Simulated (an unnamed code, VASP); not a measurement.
# Cross-check of PtSeS between VASP and the unnamed code

Aim: how closely do two programs agree when they are given the same cell, functional and k mesh? The cell is taken from a series of runs on this material, whose earlier steps may have relaxed, scaled, displaced or heated it; both programs get it as it stands.

Method: plane waves, with VASP 6.6.1 beside it; LDA, in the unnamed code.

## 1. The starting structure

Symmetry: P3m1, No. 156, trigonal system. Conventional cell: a = 3.682 Å, b = 3.682 Å, c = 5.426 Å, α = 90.00°, β = 90.00°, γ = 120.00°. Nearest to Pt lie 3 S at 2.44 Å and 3 Se at 2.51 Å. Nearest to Se lie 3 Pt at 2.51 Å. S has 3 Pt at 2.44 Å nearest. Farther neighbours and most contacts between anions are not listed.

## 2. VASP: dielectric response, LDA

The response to a field tests empty states and converges slowly with the mesh.

Lines of VASP's logs that name or quote its potential files are left out.

INCAR

```
SYSTEM = PtSeS
PREC = Accurate
ENCUT = 400
EDIFF = 1E-08
NELM = 120
ISMEAR = 0
SIGMA = 0.01
LREAL = .FALSE.
ALGO = Normal
GGA = CA
NBANDS = 17
LASPH = .TRUE.
LORBIT = 11
LWAVE = .FALSE.
LCHARG = .FALSE.
ISIF = 2
LEPSILON = .TRUE.
GGA_COMPAT = .FALSE.
KPAR = 2
```

POSCAR

```
PtSeS
1.0
    3.6824833998      0.0000000000      0.0000000000
   -1.8412416999      3.1891241733      0.0000000000
    0.0000000000      0.0000000000      5.4263800000
Pt Se S
1 1 1
Direct
    0.3333333333      0.6666666667      0.0080690000
    0.0000000000      0.0000000000      0.7616700000
    0.6666666667      0.3333333333      0.2302610000
```

KPOINTS

```
Automatic mesh
0
Gamma
6 6 4
0 0 0
```

PAW data sets: Pt, Se and S (LDA family, release 64).

Run with:

```console
> mpirun -np 2 vasp_std
```

Numbers of over 12 decimals in the logs are rounded to 6 here.

What it wrote:

```text
[banner, memory and clock lines left out]
running    2 mpi-ranks, on    1 nodes
 distrk:  each k-point on    1 cores,    2 groups
 distr:  one band on    1 cores,    1 groups

 POSCAR found type information on POSCAR PtSeS
 POSCAR found :  3 types and       3 ions
 LDA part: xc-table for (Slater(with rela. corr.)+CA(PZ))
 , standard interpolation
 POSCAR, INCAR and KPOINTS ok, starting setup
 FFT: planning ... GRIDC
 FFT: planning ... GRID_SOFT
 FFT: planning ... GRID
 WAVECAR not read
 entering main loop
       N       E                     dE             d eps       ncg     rms          rms(c)
DAV:   1     0.887076638136E+02    0.88708E+02   -0.88346E+03   816   0.930E+02
DAV:   2    -0.146420098615E+02   -0.10335E+03   -0.10040E+03  1039   0.195E+02
DAV:   3    -0.185384429624E+02   -0.38964E+01   -0.38786E+01  1023   0.400E+01
DAV:   4    -0.185722921947E+02   -0.33849E-01   -0.33839E-01  1075   0.408E+00
DAV:   5    -0.185728532564E+02   -0.56106E-03   -0.56102E-03  1080   0.495E-01    0.141E+01
DAV:   6    -0.177412565391E+02    0.83160E+00   -0.57851E+00   834   0.227E+01    0.870E+00
DAV:   7    -0.174794057094E+02    0.26185E+00   -0.11674E+00   840   0.108E+01    0.434E+00
DAV:   8    -0.174511028014E+02    0.28303E-01   -0.88178E-02   944   0.198E+00    0.995E-01
DAV:   9    -0.174466788532E+02    0.44239E-02   -0.10755E-02  1082   0.978E-01    0.244E-01
DAV:  10    -0.174466533372E+02    0.25516E-04   -0.14502E-03   888   0.236E-01    0.130E-01
DAV:  11    -0.174466528768E+02    0.46044E-06   -0.12893E-04  1088   0.665E-02    0.396E-02
DAV:  12    -0.174466519229E+02    0.95392E-06   -0.16457E-05  1043   0.243E-02    0.157E-02
DAV:  13    -0.174466517762E+02    0.14669E-06   -0.34562E-06   963   0.117E-02    0.359E-03
DAV:  14    -0.174466517788E+02   -0.26102E-08   -0.28135E-07   974   0.389E-03    0.159E-03
DAV:  15    -0.174466517831E+02   -0.43358E-08   -0.19559E-08   834   0.102E-03
   1 F= -.17446652E+02 E0= -.17446652E+02  d E =-.342669E-43
 Linear response reoptimize wavefunctions to high precision
DAV:   1    -0.174466517836E+02   -0.51841E-09   -0.20975E-09   699   0.312E-04
DAV:   2    -0.174466517836E+02   -0.22737E-11   -0.23532E-10   457   0.105E-04
 Linear response G [H, r] |phi>, progress :
  Direction:   1
       N       E                     dE             d eps       ncg     rms
RMM:   1    -0.120942799185E+03   -0.12094E+03   -0.13250E+02  2161   0.811E+01
RMM:   2    -0.981274644115E+02    0.22815E+02   -0.10207E+01  1366   0.199E+01
RMM:   3    -0.982299366563E+02   -0.10247E+00   -0.18530E-01  1385   0.253E+00
RMM:   4    -0.982335945938E+02   -0.36579E-02   -0.21537E-03  1429   0.370E-01
RMM:   5    -0.982337879991E+02   -0.19341E-03   -0.16810E-04  1438   0.662E-02
RMM:   6    -0.982337880627E+02   -0.63580E-07   -0.76503E-06  1461   0.137E-02
RMM:   7    -0.982337880715E+02   -0.88536E-08   -0.41995E-06  1459   0.454E-03
RMM:   8    -0.982337874806E+02    0.59094E-06   -0.77500E-06  1430   0.291E-03
RMM:   9    -0.982337873868E+02    0.93739E-07   -0.50454E-05  1289   0.263E-03
RMM:  10    -0.982337874878E+02   -0.10097E-06   -0.22888E-04  1078   0.259E-03
RMM:  11    -0.982337882638E+02   -0.77605E-06   -0.20742E-04  1034   0.258E-03
RMM:  12    -0.982337879544E+02    0.30948E-06   -0.96823E-05  1001   0.258E-03
 Linear response G [H, r] |phi>, progress :
  Direction:   2
       N       E                     dE             d eps       ncg     rms
RMM:   1    -0.123483330739E+03   -0.12348E+03   -0.14979E+02  2149   0.818E+01
RMM:   2    -0.962869812155E+02    0.27196E+02   -0.10576E+01  1354   0.201E+01
RMM:   3    -0.963991023584E+02   -0.11212E+00   -0.17677E-01  1372   0.256E+00
RMM:   4    -0.964027557660E+02   -0.36534E-02    0.11828E-03  1419   0.376E-01
RMM:   5    -0.964032397174E+02   -0.48395E-03    0.35809E-04  1434   0.672E-02
RMM:   6    -0.964032884486E+02   -0.48731E-04    0.34987E-05  1451   0.139E-02
RMM:   7    -0.964033020302E+02   -0.13582E-04   -0.95447E-05  1453   0.459E-03
RMM:   8    -0.964033036886E+02   -0.16584E-05   -0.11024E-04  1423   0.297E-03
RMM:   9    -0.964033036956E+02   -0.69383E-08   -0.81518E-05  1259   0.269E-03
RMM:  10    -0.964033032981E+02    0.39742E-06    0.28502E-04  1063   0.265E-03
RMM:  11    -0.964033013875E+02    0.19107E-05    0.94363E-05  1016   0.264E-03
RMM:  12    -0.964032988736E+02    0.25139E-05   -0.19140E-04   984   0.265E-03
 Linear response G [H, r] |phi>, progress :
  Direction:   3
       N       E                     dE             d eps       ncg     rms
RMM:   1    -0.101406341050E+03   -0.10141E+03    0.75636E+01  1969   0.795E+01
RMM:   2    -0.974631277602E+02    0.39432E+01   -0.77413E+00  1354   0.178E+01
RMM:   3    -0.975736150540E+02   -0.11049E+00   -0.16659E-01  1372   0.235E+00
RMM:   4    -0.975766337574E+02   -0.30187E-02   -0.38064E-03  1421   0.363E-01
RMM:   5    -0.975766931242E+02   -0.59367E-04   -0.15707E-04  1450   0.659E-02
RMM:   6    -0.975766966705E+02   -0.35463E-05   -0.18246E-05  1470   0.132E-02
RMM:   7    -0.975766967447E+02   -0.74151E-07   -0.14063E-05  1484   0.406E-03
RMM:   8    -0.975766967854E+02   -0.40694E-07   -0.16849E-05  1439   0.243E-03
RMM:   9    -0.975766967851E+02    0.23874E-09   -0.40153E-05  1306   0.216E-03
RMM:  10    -0.975766967516E+02    0.33515E-07   -0.26882E-05  1084   0.212E-03
[...]
RMM:   8    -0.332958870562E+01   -0.11553E-07   -0.79069E-07   899   0.218E-04
RMM:   9    -0.332958870056E+01    0.50574E-08   -0.18258E-06   852   0.203E-04
RMM:  10    -0.332958870486E+01   -0.42937E-08   -0.69167E-07   755   0.201E-04
RMM:  11    -0.332958870442E+01    0.44015E-09   -0.14876E-06   703   0.201E-04
 change of polarisation eV/A/(eV/A) component  2 :     0.266     6.659    -0.599
 dielectric tensor                  component  2 :     0.754    19.909    -1.701
 Linear response to external field (no local field effect), progress :
  Direction:   3
       N       E                     dE             d eps       ncg     rms          rms(c)
RMM:   1    -0.239189893508E+01   -0.23919E+01   -0.15832E+01  1734   0.585E+00
RMM:   2    -0.277385681148E+01   -0.38196E+00   -0.60613E-02  1365   0.118E+00
RMM:   3    -0.277531499555E+01   -0.14582E-02   -0.15468E-03  1372   0.151E-01
RMM:   4    -0.277536093501E+01   -0.45939E-04   -0.43480E-05  1422   0.264E-02
RMM:   5    -0.277536173688E+01   -0.80187E-06   -0.10032E-06  1420   0.471E-03
RMM:   6    -0.277536188323E+01   -0.14634E-06   -0.50804E-09  1391   0.997E-04
RMM:   7    -0.277536189024E+01   -0.70149E-08   -0.10393E-07  1140   0.287E-04
RMM:   8    -0.277536189502E+01   -0.47737E-08   -0.11543E-06   852   0.175E-04
RMM:   9    -0.277536189828E+01   -0.32685E-08   -0.12977E-06   842   0.164E-04
RMM:  10    -0.277536189866E+01   -0.38073E-09   -0.20623E-07   743   0.163E-04
RMM:  11    -0.277536189639E+01    0.22734E-08    0.13838E-07   670   0.163E-04
 change of polarisation eV/A/(eV/A) component  3 :    -0.018    -0.601     5.551
 dielectric tensor                  component  3 :    -0.052    -1.708    16.761
 Linear response to external field, progress :
  Direction:   1
       N       E                     dE             d eps       ncg     rms          rms(c)
RMM:   1    -0.380294719161E+01   -0.38029E+01   -0.27583E+01  5622   0.641E+00
RMM:   2    -0.408501701533E+01   -0.28207E+00   -0.85842E-02  4352   0.123E+00    0.388E+00
RMM:   3    -0.387742961298E+01    0.20759E+00   -0.14281E-01  4362   0.201E+00    0.197E+00
RMM:   4    -0.395964081164E+01   -0.82211E-01   -0.11780E-01  4335   0.188E+00    0.251E-01
RMM:   5    -0.397816659923E+01   -0.18526E-01   -0.31734E-03  4448   0.360E-01    0.530E-02
RMM:   6    -0.397944677512E+01   -0.12802E-02   -0.39054E-05  4543   0.490E-02    0.354E-02
RMM:   7    -0.398068590636E+01   -0.12391E-02   -0.75705E-06  4502   0.212E-02    0.486E-03
RMM:   8    -0.398095546312E+01   -0.26956E-03   -0.12874E-05  4517   0.573E-03    0.222E-03
RMM:   9    -0.398110463471E+01   -0.14917E-03   -0.15732E-05  4548   0.294E-03    0.120E-03
RMM:  10    -0.398108905908E+01    0.15576E-04   -0.65889E-06  4679   0.102E-03    0.301E-04
RMM:  11    -0.398108339062E+01    0.56685E-05   -0.21454E-06  4639   0.436E-04    0.856E-05
RMM:  12    -0.398108078221E+01    0.26084E-05    0.99005E-07  4358   0.275E-04    0.446E-05
RMM:  13    -0.398108052301E+01    0.25920E-06   -0.14470E-07  2710   0.182E-04    0.246E-05
RMM:  14    -0.398108120397E+01   -0.68096E-06   -0.80248E-07  2424   0.180E-04    0.179E-06
 change of polarisation eV/A/(eV/A) component  1 :     7.494     0.000    -0.000
 dielectric tensor                  component  1 :    22.280     0.001    -0.001
 Linear response to external field, progress :
  Direction:   2
       N       E                     dE             d eps       ncg     rms          rms(c)
RMM:   1    -0.378356635018E+01   -0.37836E+01   -0.27390E+01  3465   0.644E+00
RMM:   2    -0.408503016693E+01   -0.30146E+00   -0.81750E-02  2674   0.123E+00    0.388E+00
RMM:   3    -0.387744359839E+01    0.20759E+00   -0.14314E-01  2687   0.201E+00    0.197E+00
RMM:   4    -0.395971212868E+01   -0.82269E-01   -0.11876E-01  2678   0.188E+00    0.251E-01
RMM:   5    -0.397808884842E+01   -0.18377E-01   -0.32707E-03  2747   0.360E-01    0.543E-02
RMM:   6    -0.397942419442E+01   -0.13353E-02   -0.72870E-05  2809   0.534E-02    0.371E-02
RMM:   7    -0.398015968347E+01   -0.73549E-03   -0.21845E-06  2801   0.211E-02    0.161E-02
RMM:   8    -0.398095431452E+01   -0.79463E-03    0.70748E-06  2806   0.120E-02    0.231E-03
RMM:   9    -0.398110275731E+01   -0.14844E-03   -0.82368E-06  2802   0.299E-03    0.122E-03
RMM:  10    -0.398110511962E+01   -0.23623E-05   -0.59006E-06  2877   0.109E-03    0.349E-04
RMM:  11    -0.398109258346E+01    0.12536E-04   -0.29878E-06  2860   0.437E-04    0.129E-04
RMM:  12    -0.398109267506E+01   -0.91600E-07   -0.16089E-07  2787   0.316E-04    0.427E-05
RMM:  13    -0.398109255093E+01    0.12413E-06    0.59272E-08  1802   0.184E-04    0.250E-05
RMM:  14    -0.398109320217E+01   -0.65123E-06    0.23807E-07  1498   0.178E-04    0.199E-06
 change of polarisation eV/A/(eV/A) component  2 :     0.020     7.494    -0.000
 dielectric tensor                  component  2 :     0.057    22.280    -0.001
 Linear response to external field, progress :
  Direction:   3
       N       E                     dE             d eps       ncg     rms          rms(c)
RMM:   1    -0.239189893507E+01   -0.23919E+01   -0.15832E+01  1734   0.585E+00
RMM:   2    -0.277385681148E+01   -0.38196E+00   -0.60613E-02  1365   0.118E+00    0.450E+00
RMM:   3    -0.206274521074E+01    0.71111E+00   -0.19037E+00  1425   0.555E+00    0.205E+00
RMM:   4    -0.196471970823E+01    0.98026E-01   -0.14814E-01  1303   0.181E+00    0.911E-01
RMM:   5    -0.198321282368E+01   -0.18493E-01   -0.20135E-02  1353   0.687E-01    0.335E-01
RMM:   6    -0.198956934791E+01   -0.63565E-02   -0.14636E-03  1390   0.216E-01    0.191E-01
RMM:   7    -0.199498450809E+01   -0.54152E-02   -0.25345E-04  1379   0.101E-01    0.386E-02
RMM:   8    -0.199473687234E+01    0.24764E-03   -0.21269E-05  1386   0.228E-02    0.165E-02
RMM:   9    -0.199519028280E+01   -0.45341E-03   -0.10377E-05  1399   0.108E-02    0.208E-03
RMM:  10    -0.199522832505E+01   -0.38042E-04   -0.16532E-05  1437   0.260E-03    0.140E-03
RMM:  11    -0.199524043473E+01   -0.12110E-04    0.27460E-07  1440   0.692E-04    0.505E-04
RMM:  12    -0.199524720184E+01   -0.67671E-05   -0.20198E-06  1398   0.318E-04    0.410E-05
RMM:  13    -0.199524828479E+01   -0.10830E-05    0.56750E-07  1057   0.188E-04    0.230E-05
RMM:  14    -0.199524816790E+01    0.11688E-06   -0.65640E-08   819   0.173E-04    0.367E-06
 change of polarisation eV/A/(eV/A) component  3 :    -0.097    -0.548     3.855
 dielectric tensor                  component  3 :    -0.275    -1.555    11.946
 Born effective charges drift removed
```

OUTCAR, selected parts (step 2):

```text
ion  position               nearest neighbor table
   1  0.333  0.667  0.008-   3 2.44   3 2.44   3 2.44   2 2.51   2 2.51   2 2.51
   2  0.000  0.000  0.762-   1 2.51   1 2.51   1 2.51
   3  0.667  0.333  0.230-   1 2.44   1 2.44   1 2.44

  LATTYP: Found a hexagonal cell.
 ALAT       =     3.6824833998
 C/A-ratio  =     1.4735653663

 Subroutine GETGRP returns: Found  6 space group operations
 (whereof  6 operations were pure point group operations)

The static configuration has the point symmetry C_3v.

 Found     24 irreducible k-points:

   k-points           NKPTS =     24   k-points in BZ     NKDIM =     24   number of bands    NBANDS=     17

   dimension x,y,z NGX =    24 NGY =   24 NGZ =   36
   dimension x,y,z NGXF=    48 NGYF=   48 NGZF=   72

   ENCUT  =  400.0 eV  29.40 Ry    5.42 a.u.   6.01  6.01  8.85*2*pi/ulx,y,z

   NELECT =      22.0000    total number of electrons

 k-points in reciprocal lattice and weights: Automatic mesh
   0.00000000  0.00000000  0.00000000       0.007
   0.16666667 -0.00000000  0.00000000       0.042
   0.33333333  0.00000000  0.00000000       0.042
   0.50000000 -0.00000000  0.00000000       0.021
   0.16666667  0.16666667  0.00000000       0.042
   0.33333333  0.16666667  0.00000000       0.083
   0.33333333  0.33333333  0.00000000       0.014
   0.00000000  0.00000000  0.25000000       0.014
   0.16666667 -0.00000000  0.25000000       0.042
[...]
0.33333333  0.16666667  0.50000000       0.083
   0.33333333  0.33333333  0.50000000       0.014

 average (electrostatic) potential at core
       1 -69.6462       2 -59.7336       3 -87.1832

  Total       -3.0162397     -3.0162397     -2.5692532      0.0000000      0.0000000      0.0000000
  in kB      -75.8322606    -75.8322606    -64.5944283      0.0000000      0.0000000      0.0000000
  external PRESSURE =     -72.0863165 kB  Pullay stress =       0.0000000 kB

  energy-cutoff  :      400.00
  volume of cell :       63.73
      direct lattice vectors                 reciprocal lattice vectors
     3.682483400  0.000000000  0.000000000     0.271555875  0.156782857  0.000000000
    -1.841241700  3.189124173  0.000000000     0.000000000  0.313565714  0.000000000
     0.000000000  0.000000000  5.426380000     0.000000000  0.000000000  0.184284919

 POSITION                                       TOTAL-FORCE (eV/Angst)
 -----------------------------------------------------------------------------------
     -0.00000      2.12608      0.04379        -0.000000      0.000000     -0.032953
      0.00000      0.00000      4.13311         0.000000      0.000000      0.616613
      1.84124      1.06304      1.24948         0.000000      0.000000     -0.583660
 -----------------------------------------------------------------------------------
    total drift:                                0.000000     -0.000001     -0.000158

 MACROSCOPIC STATIC DIELECTRIC TENSOR (including local field effects in DFT)
 ------------------------------------------------------
          22.279885     0.000000    -0.000000
           0.000000    22.279885     0.000000
           0.000000     0.000000    11.945545
 ------------------------------------------------------

 PIEZOELECTRIC TENSOR (including local field effects)  for field in x, y, z        (C/m^2)
          XX          YY          ZZ          XY          YZ          ZX
  --------------------------------------------------------------------------------
  x     0.00000     0.00000     0.00000     0.19518     0.00000    -0.12182
  y     0.19518    -0.19518     0.00000     0.00000    -0.12182     0.00000
  z    -0.12784    -0.12784     0.11349     0.00000     0.00000     0.00000

 BORN EFFECTIVE CHARGES (including local field effects) (in |e|, cummulative output)
 ---------------------------------------------------------------------------------
 ion    1
    1     2.79746     0.00000     0.00000
    2     0.00000     2.79746     0.00000
    3     0.00000     0.00000    -0.32213
 ion    2
    1    -0.85223     0.00000     0.00000
    2     0.00000    -0.85223     0.00000
    3     0.00000    -0.00000     0.53071
 ion    3
    1    -1.94524     0.00000     0.00000
    2     0.00000    -1.94524     0.00000
    3     0.00000     0.00000    -0.20858
```

The dielectric response converges more slowly with the mesh than energies do, so tensor and charges may still move on a finer one.

## Going back: too coarse a k mesh for the dielectric tensor

The dielectric tensor of VASP's dielectric run in step 2 comes from a 6×6×4 mesh. It converges far more slowly with the k mesh than the energy does, because the transitions with the least energy weigh most and often lie in a small part of the zone. VASP doesn't warn of that, so only denser meshes can show it.

The rerun has a denser mesh. Changes to INCAR:

```diff
-KPAR = 2
+KPAR = 1
```

KPOINTS:

```
Automatic mesh
0
Gamma
24 24 16
0 0 0
```

VASP rounds the bands to 24 for these ranks. The runs of the test:

| run | k mesh | ε∞ xx | ε∞ zz | Born charge xx of the first Pt (e) | Born charge zz of the first Pt (e) |
| --- | --- | --- | --- | --- | --- |
| first run | 6×6×4 | 22.280 | 11.946 | 2.797 | -0.322 |
| the same again | 6×6×4 | 22.280 | 11.946 | 2.797 | -0.322 |
| test | 9×9×6 | 22.909 | 13.577 | 2.875 | -0.299 |
| test | 12×12×8 | 23.227 | 15.513 | 2.910 | -0.231 |
| test | 18×18×12 | 22.999 | 14.363 | 2.886 | -0.258 |
| rerun | 24×24×16 | 23.018 | 14.438 | 2.887 | -0.256 |

The last step of the series changes these results by at most 0.076 in ε∞ and 0.002 e, which is about how well the rerun is converged in this setting. The first run was on 2 MPI ranks of Intel Xeon Platinum 8488C (Sapphire Rapids), shared host. The new runs used another build of VASP 6.6.1, on 8 MPI ranks of AMD EPYC (Zen 4) in a virtual machine, shared host.

ε∞ xx goes from 22.280 to 23.018 (+3.3 %), ε∞ zz goes from 11.946 to 14.438 (+20.9 %) and the Born charge xx of the first Pt goes from 2.797 to 2.887 e (+3.2 %). These values supersede the first ones. Other numbers and conclusions above still rest on the first settings, and may be off too.

(Part 1 of 2 ends here.)

[Lines on the potential files, build, host, timing and source positions are cut from VASP's logs without a mark.]

[Logs are printed without paths, hosts, clocks, repeated set-up lines and the standing remarks that a program may print on its own settings, such as how far it seeks lower states.]

[Hosts, paths, dates, database ids (printed as entryN), source tags and the programs' standing remarks are cut or masked in the printed files.]

[VASP runs that did not converge can be left out without a line of their own.]
